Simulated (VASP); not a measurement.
**Bi2Te3 (Tellurobismuthite): excitons from the Bethe-Salpeter equation**

Wanted: the lowest vertical excitons of Bi2Te3 (Tellurobismuthite) and its absorption. The cell has space group R-3m. The start is a cell from a database of measured crystal structures.

Method: PBE; plane waves and PAW (Bi_d_GW, Te_GW), in the first sound run; inputs show where later runs differ, in VASP 6.6.1.

Experimental background.

For Bi2Te3, rhombohedral (individual Bi2Te3, 300 K), “Metavalently bonded tellurides: the essence of improved thermoelectric performance in elemental Te” (2024, pmc:11014947) gives, by FTIR optical absorption: band gap (indirect optical gap from Tauc plot) 0.14 eV [Tauc-plot optical gap of a polycrystalline sample; carrier density not given …].

### 1. Set-up

It takes space group R-3m (No. 166, trigonal). The conventional cell has a = 4.386 Å, b = 4.386 Å, c = 30.497 Å, α = 90.00°, β = 90.00°, γ = 120.00°. Bi has 6 Te at 3.07 to 3.25 Å nearest. Nearest to Te lie 6 Bi at 3.25 Å. Te has 3 Bi at 3.07 Å nearest. Farther neighbours and most contacts between anions are not listed.

Coordinates:

```cif
data_structure
_symmetry_space_group_name_H-M 'P 1'
_symmetry_Int_Tables_number 1
_cell_length_a 10.4763
_cell_length_b 10.4763
_cell_length_c 10.4763
_cell_angle_alpha 24.166
_cell_angle_beta 24.166
_cell_angle_gamma 24.166
_cell_volume 169.36
loop_
_atom_site_label
_atom_site_type_symbol
_atom_site_fract_x
_atom_site_fract_y
_atom_site_fract_z
_atom_site_occupancy
Bi1 Bi 0.40000 0.40000 0.40000 1
Bi2 Bi 0.60000 0.60000 0.60000 1
Te3 Te 0.00000 0.00000 0.00000 1
Te4 Te 0.20950 0.20950 0.20950 1
Te5 Te 0.79050 0.79050 0.79050 1
```

### 2. Ground state

The orbitals come from a self-consistent PBE run with a tight EDIFF and a narrow smearing. KPOINTS_OPT adds the bands along a path, which shows whether the mesh holds the band edges.

INCAR reads:

```
SYSTEM = Bi2Te3
PREC = Accurate
ENCUT = 300
EDIFF = 1E-08
NELM = 100
ISMEAR = 0
SIGMA = 0.01
LREAL = .FALSE.
ALGO = Normal
GGA = PE
NBANDS = 32
LORBIT = 11
LWAVE = .TRUE.
LCHARG = .FALSE.
KPAR = 8
```

POSCAR reads:

```
Bi2Te3
1.0
    2.1930000000      1.2661291403     10.1656666667
   -2.1930000000      1.2661291403     10.1656666667
    0.0000000000     -2.5322582807     10.1656666667
Bi Te
2 3
Direct
    0.4000000000      0.4000000000      0.4000000000
    0.6000000000      0.6000000000      0.6000000000
    0.0000000000      0.0000000000      0.0000000000
    0.2095000000      0.2095000000      0.2095000000
    0.7905000000      0.7905000000      0.7905000000
```

KPOINTS reads:

```
Automatic mesh
0
Gamma
4 4 4
0 0 0
```

KPOINTS_OPT reads:

```
Line mode
12
Line-mode
Reciprocal
  0.00000000   0.00000000   0.00000000 GAMMA
  0.50000000   0.00000000   0.00000000 L

  0.50000000   0.00000000   0.00000000 L
  0.50000000   0.17700839  -0.17700839 B1

  0.82299161   0.50000000   0.17700839 B
  0.50000000   0.50000000   0.50000000 Z

  0.50000000   0.50000000   0.50000000 Z
  0.00000000   0.00000000   0.00000000 GAMMA

  0.00000000   0.00000000   0.00000000 GAMMA
  0.33850420   0.00000000  -0.33850420 X

  0.66149580   0.33850420   0.00000000 Q
  0.50000000   0.50000000   0.00000000 F

  0.50000000   0.50000000   0.00000000 F
  0.66149580   0.66149580   0.17700839 P1

  0.66149580   0.66149580   0.17700839 P1
  0.50000000   0.50000000   0.50000000 Z

  0.50000000   0.00000000   0.00000000 L
  0.82299161   0.33850420   0.33850420 P
```

The projector-augmented-wave data sets are Bi_d_GW and Te_GW (PBE family, release 64).

On the command line:

```console
$ mpirun -np 8 vasp_std
```

The log of the run:

```text
[banner, memory and clock lines left out]
running    8 mpi-ranks, on    1 nodes
 distrk:  each k-point on    1 cores,    8 groups
 distr:  one band on    1 cores,    1 groups

 POSCAR found type information on POSCAR BiTe
 POSCAR found :  2 types and       5 ions
|                                                                             |
|           W    W    AA    RRRRR   N    N  II  N    N   GGGG   !!!           |
|           W    W   A  A   R    R  NN   N  II  NN   N  G    G  !!!           |
|           W    W  A    A  R    R  N N  N  II  N N  N  G       !!!           |
|           W WW W  AAAAAA  RRRRR   N  N N  II  N  N N  G  GGG   !            |
|           WW  WW  A    A  R   R   N   NN  II  N   NN  G    G                |
|           W    W  A    A  R    R  N    N  II  N    N   GGGG   !!!           |
|                                                                             |
|     For optimal performance we recommend to set                             |
|       NCORE = 2 up to number-of-cores-per-socket                            |
|     NCORE specifies how many cores store one orbital (NPAR=cpu/NCORE).      |
|     This setting can greatly improve the performance of VASP for DFT.       |
|     The default, NCORE=1 might be grossly inefficient on modern             |
|     multi-core architectures or massively parallel machines. Do your [...]  |
|     Unfortunately you need to use the default for GW and RPA                |
|     calculations (for HF NCORE is supported but not extensively tested      |
|     yet).                                                                   |
|                                                                             |

 LDA part: xc-table for (Slater+PW92), standard interpolation
 POSCAR, INCAR and KPOINTS ok, starting setup
 FFT: planning ... GRIDC
 FFT: planning ... GRID_SOFT
 FFT: planning ... GRID
 WAVECAR not read
 entering main loop
       N       E                     dE             d eps       ncg     rms          rms(c)
DAV:   1     0.540760747120E+03    0.54076E+03   -0.22628E+04  1072   0.136E+03
DAV:   2     0.501212195978E+02   -0.49064E+03   -0.47654E+03   952   0.482E+02
DAV:   3    -0.160486146034E+02   -0.66170E+02   -0.64975E+02  1328   0.231E+02
DAV:   4    -0.184911711856E+02   -0.24426E+01   -0.24345E+01  1272   0.511E+01
DAV:   5    -0.185663211156E+02   -0.75150E-01   -0.75112E-01  1272   0.856E+00    0.634E+00
DAV:   6    -0.182890102941E+02    0.27731E+00   -0.59956E-01  1312   0.625E+00    0.399E+00
DAV:   7    -0.182907069143E+02   -0.16966E-02   -0.20269E-01  1152   0.243E+00    0.153E+00
DAV:   8    -0.182947699635E+02   -0.40630E-02   -0.29367E-02  1040   0.155E+00    0.209E-01
DAV:   9    -0.182943720714E+02    0.39789E-03   -0.48329E-03  1352   0.417E-01    0.623E-02
DAV:  10    -0.182944757076E+02   -0.10364E-03   -0.90382E-04  1128   0.173E-01    0.282E-02
DAV:  11    -0.182945025960E+02   -0.26888E-04   -0.12401E-04  1280   0.104E-01    0.832E-03
DAV:  12    -0.182945065889E+02   -0.39930E-05   -0.13227E-05  1216   0.322E-02    0.251E-03
DAV:  13    -0.182945073377E+02   -0.74876E-06   -0.24977E-06  1216   0.152E-02    0.105E-03
DAV:  14    -0.182945073368E+02    0.91677E-09   -0.20437E-07  1096   0.415E-03    0.458E-04
DAV:  15    -0.182945073334E+02    0.33888E-08   -0.48411E-08   880   0.155E-03
   1 F= -.18294507E+02 E0= -.18294507E+02  d E =-.277918E-16
 Start KPOINTS_OPT (optional k-point list driver)
k-point batch [1-13\108]
       N       E                     dE             ncg
DAV:   1    -0.555511334530E+04   -0.13091E+05     1104
DAV:   2    -0.117622932786E+05   -0.62072E+04      952
DAV:   3    -0.126618708293E+05   -0.89958E+03     1320
DAV:   4    -0.126975649184E+05   -0.35694E+02     1256
DAV:   5    -0.126984763585E+05   -0.91144E+00     1336
DAV:   6    -0.126985152686E+05   -0.38910E-01     1400
DAV:   7    -0.126985168234E+05   -0.15548E-02     1376
DAV:   8    -0.126985169236E+05   -0.10026E-03     1408
DAV:   9    -0.126985169304E+05   -0.67260E-05     1360
DAV:  10    -0.126985169309E+05   -0.51260E-06     1128
DAV:  11    -0.126985169309E+05   -0.34961E-07      888
DAV:  12    -0.126985169309E+05   -0.46603E-08      632
[...]
k-point batch [105-108\108]
       N       E                     dE             ncg
DAV:   1     0.706987835839E+04   -0.63607E+04      384
DAV:   2     0.522313839694E+04   -0.18467E+04      320
DAV:   3     0.500237113562E+04   -0.22077E+03      400
DAV:   4     0.499433894107E+04   -0.80322E+01      392
DAV:   5     0.499400209292E+04   -0.33685E+00      424
DAV:   6     0.499399262499E+04   -0.94679E-02      416
DAV:   7     0.499399208547E+04   -0.53953E-03      432
DAV:   8     0.499399205521E+04   -0.30255E-04      416
DAV:   9     0.499399205293E+04   -0.22855E-05      440
DAV:  10     0.499399205275E+04   -0.17388E-06      368
DAV:  11     0.499399205274E+04   -0.14003E-07      312
DAV:  12     0.499399205274E+04   -0.10623E-08      216
 writing wavefunctions
```

Elapsed: 10 min, on 8 MPI ranks of AMD EPYC 7R43, shared host; peak memory 3.4 GiB; 80 min of CPU time.

The logs omit lines about the potential files and the build; timing stands in the text.

Parts of OUTCAR (step 2):

```text
ion  position               nearest neighbor table
   1  0.400  0.400  0.400-   5 3.07   5 3.07   5 3.07   3 3.25   3 3.25   3 3.25
   2  0.600  0.600  0.600-   4 3.07   4 3.07   4 3.07   3 3.25   3 3.25   3 3.25
   3  0.000  0.000  0.000-   2 3.25   1 3.25   2 3.25   2 3.25   1 3.25   1 3.25
   4  0.209  0.209  0.209-   2 3.07   2 3.07   2 3.07   5 3.64   5 3.64   5 3.64
   5  0.791  0.791  0.791-   1 3.07   1 3.07   1 3.07   4 3.64   4 3.64   4 3.64

  LATTYP: Found a trigonal (rhomboedric) cell.
 ALAT       =    10.4763118882
 COS(alpha) =     0.9123624111

 Subroutine GETGRP returns: Found 12 space group operations
 (whereof 12 operations were pure point group operations)

The static configuration has the point symmetry D_3d.

 Found     13 irreducible k-points:

   k-points           NKPTS =     13   k-points in BZ     NKDIM =     13   number of bands    NBANDS=     32

   dimension x,y,z NGX =    60 NGY =   60 NGZ =   60
   dimension x,y,z NGXF=   120 NGYF=  120 NGZF=  120

   ENCUT  =  300.0 eV  22.05 Ry    4.70 a.u.  14.80 14.80 14.80*2*pi/ulx,y,z

   NELECT =      52.0000    total number of electrons

 k-points in reciprocal lattice and weights: Automatic mesh
   0.00000000  0.00000000  0.00000000       0.016
   0.25000000  0.00000000  0.00000000       0.094
   0.50000000  0.00000000  0.00000000       0.047
   0.25000000  0.25000000  0.00000000       0.094
   0.50000000  0.25000000  0.00000000       0.188
  -0.25000000  0.25000000  0.00000000       0.094
   0.50000000  0.50000000  0.00000000       0.047
   0.25000000  0.25000000  0.25000000       0.031
   0.50000000  0.25000000  0.25000000       0.094
  -0.25000000  0.25000000  0.25000000       0.094
   0.50000000  0.50000000  0.25000000       0.094
  -0.25000000  0.50000000  0.25000000       0.094
   0.50000000  0.50000000  0.50000000       0.016

 average (electrostatic) potential at core
       1 -55.7610       2 -55.7610       3 -89.4145       4 -89.6097       5 -89.6097

 E-fermi :   5.0542

 k-point     1 :       0.0000    0.0000    0.0000
  band No.  band energies     occupation
    ...
     22       3.1095      2.00000
     23       3.1095      2.00000
     24       3.9561      2.00000
     25       3.9561      2.00000
     26       4.8224      2.00000
     27       5.1079      0.00000
     28       5.4665      0.00000
     29       5.4665      0.00000
     30       6.7809      0.00000
     31       6.9245      0.00000
    ...

 k-point     2 :       0.2500    0.0000    0.0000
  band No.  band energies     occupation
    ...
     22       2.5962      2.00000
     23       2.7954      2.00000
     24       3.8408      2.00000
     25       3.9465      2.00000
     26       4.2019      2.00000
     27       5.8327      0.00000
     28       6.2396      0.00000
     29       6.2797      0.00000
     30       7.3284      0.00000
     31       7.3487      0.00000
    ...

 k-point     3 :       0.5000    0.0000    0.0000
  band No.  band energies     occupation
    ...
     22       1.6684      2.00000
     23       1.9080      2.00000
     24       2.4072      2.00000
     25       3.9066      2.00000
     26       4.3120      2.00000
     27       5.3897      0.00000
     28       5.8745      0.00000
     29       7.5650      0.00000
     30       7.5996      0.00000
     31       8.1589      0.00000
    ...

  Total        1.5474796      1.5474796      1.2252104      0.0000000     -0.0000000      0.0000000
  in kB       14.6396860     14.6396860     11.5909091      0.0000000     -0.0000000      0.0000000
  external PRESSURE =      13.6234270 kB  Pullay stress =       0.0000000 kB

  energy-cutoff  :      300.00
  volume of cell :      169.36
      direct lattice vectors                 reciprocal lattice vectors
     2.193000000  1.266129140 10.165666667     0.227998176  0.131634808  0.032790111
    -2.193000000  1.266129140 10.165666667    -0.227998176  0.131634808  0.032790111
     0.000000000 -2.532258281 10.165666667     0.000000000 -0.263269617  0.032790111

 POSITION                                       TOTAL-FORCE (eV/Angst)
 -----------------------------------------------------------------------------------
      0.00000     -0.00000     12.19880         0.000000     -0.000000      0.005665
      0.00000     -0.00000     18.29820         0.000000      0.000000     -0.005665
      0.00000      0.00000      0.00000         0.000000     -0.000000     -0.000000
      0.00000     -0.00000      6.38912         0.000000     -0.000000      0.052744
      0.00000     -0.00000     24.10788         0.000000      0.000000     -0.052744
 -----------------------------------------------------------------------------------
    total drift:                                0.000000      0.000000      0.000000

  FREE ENERGIE OF THE ION-ELECTRON SYSTEM (eV)
  ---------------------------------------------------
  free  energy   TOTEN  =       -18.2945073334 eV

  energy  without entropy=      -18.2945073334  energy(sigma->0) =      -18.29450733

 total charge
# of ion       s       p       d       f       tot
--------------------------------------------------
    1        3.611   1.113   9.985   0.016  14.725
    2        3.611   1.113   9.985   0.016  14.725
    3        1.611   2.536   0.047   0.000   4.194
    4        1.638   2.456   0.049   0.000   4.143
    5        1.638   2.456   0.049   0.000   4.143
--------------------------------------------------
tot         12.110   9.676  20.114   0.032  41.932

[... 3 further parts left out ...]
```

Numbers from this step:

```yaml
free_energy_toten: -18.29 eV
fermi_energy: 5.054 eV
pressure: 1.362 GPa
least_gap_on_mesh_and_path: 0.2855 eV
least_direct_gap_on_mesh_and_path: 0.2855 eV
```

The highest empty bands on the path are converged less tightly, to about 0.1 eV. Electronic bands along the path, in eV, zero at the valence-band top; v1 is the highest filled band, c1 the lowest empty one:

```
          point     v4     v3     v2     v1    c1    c2    c3    c4
              Γ  -1.71  -0.87  -0.87   0.00  0.29  0.64  0.64  1.96
0.45 of the way  -1.87  -1.00  -0.88  -0.55  1.02  1.40  1.51  2.36
              L  -2.91  -2.42  -0.92  -0.51  0.57  1.05  2.74  2.78
0.45 of the way  -2.39  -2.16  -1.88  -1.53  2.04  2.10  2.72  2.87
             B1  -2.57  -1.95  -0.98  -0.78  1.19  1.45  2.52  3.23
      jump to B  -2.57  -1.95  -0.98  -0.78  1.19  1.45  2.52  3.23
0.45 of the way  -1.56  -1.54  -1.28  -1.21  1.64  1.88  1.96  2.30
              Z  -1.42  -1.16  -1.16  -0.44  0.83  1.13  1.13  1.64
0.55 of the way  -1.58  -0.97  -0.97  -0.24  0.56  0.81  0.81  1.87
              Γ  -1.71  -0.87  -0.87   0.00  0.29  0.64  0.64  1.96
0.45 of the way  -2.35  -0.74  -0.65  -0.44  0.77  1.20  1.31  2.64
              X  -2.98  -1.63  -1.39  -0.65  1.07  2.00  2.05  3.62
      jump to Q  -2.98  -1.63  -1.39  -0.65  1.07  2.00  2.05  3.62
0.45 of the way  -3.18  -0.94  -0.59  -0.58  0.87  0.91  1.26  3.40
              F  -2.00  -1.82  -1.55  -0.96  0.85  1.51  2.05  2.64
0.55 of the way  -2.23  -1.58  -1.48  -1.05  0.95  1.44  1.90  2.61
             P1  -2.47  -1.36  -1.32  -1.24  1.17  1.30  1.68  2.60
0.45 of the way  -2.27  -1.35  -0.94  -0.59  0.99  1.21  1.90  2.68
              Z  -1.42  -1.16  -1.16  -0.44  0.83  1.13  1.13  1.64
      jump to L  -2.91  -2.42  -0.92  -0.51  0.57  1.05  2.74  2.78
0.55 of the way  -2.74  -1.88  -1.09  -0.85  0.89  1.28  1.95  2.68
              P  -2.47  -1.36  -1.32  -1.24  1.17  1.30  1.68  2.60
```

Of the projections kept (Bi, Te), the largest for each band there, as a share of the weight inside these atoms' spheres; weight between the spheres isn't counted:

| point | v4 | v3 | v2 | v1 | c1 | c2 | c3 | c4 |
| --- | --- | --- | --- | --- | --- | --- | --- | --- |
| Γ | Te 0.77 | Te 0.94 | Te 0.94 | Te 0.78 | Bi 0.63 | Bi 0.65 | Bi 0.65 | Te 0.58 |
| L | Te 0.71 | Te 0.86 | Te 0.94 | Te 0.82 | Bi 0.59 | Bi 0.57 | Te 0.66 | Te 0.70 |
| B1 | Te 0.60 | Te 0.87 | Te 0.88 | Te 0.80 | Te 0.52 | Bi 0.54 | Te 0.62 | Te 0.54 |
| B | Te 0.60 | Te 0.87 | Te 0.88 | Te 0.80 | Te 0.52 | Bi 0.54 | Te 0.62 | Te 0.54 |
| Z | Te 0.66 | Te 0.95 | Te 0.95 | Te 0.63 | Te 0.66 | Bi 0.51 | Bi 0.51 | Bi 0.58 |
| Γ | Te 0.77 | Te 0.94 | Te 0.94 | Te 0.78 | Bi 0.63 | Bi 0.65 | Bi 0.65 | Te 0.58 |

The cell has a gap of 0.285 eV on mesh and path. Spin-orbit coupling is left out, which can shift or reorder these edges. Forces of up to 0.053 eV/Å remain in these settings.

[end of part 1 of 3]

[Lines on the potential files, build, host, timing and source positions are cut from VASP's logs without a mark.]

[Logs are printed without paths, hosts, clocks, repeated set-up lines and the standing remarks that a program may print on its own settings, such as how far it seeks lower states.]

[Hosts, paths, dates, database ids (printed as entryN), source tags and the programs' standing remarks are cut or masked in the printed files.]

[Pressures printed for these runs are not shown converged in the cutoff: they can be off by several GPa and have the wrong sign.]

[In band tables of VASP the shares of atoms and orbitals are scaled to a sum of 1 inside the atoms' spheres.]
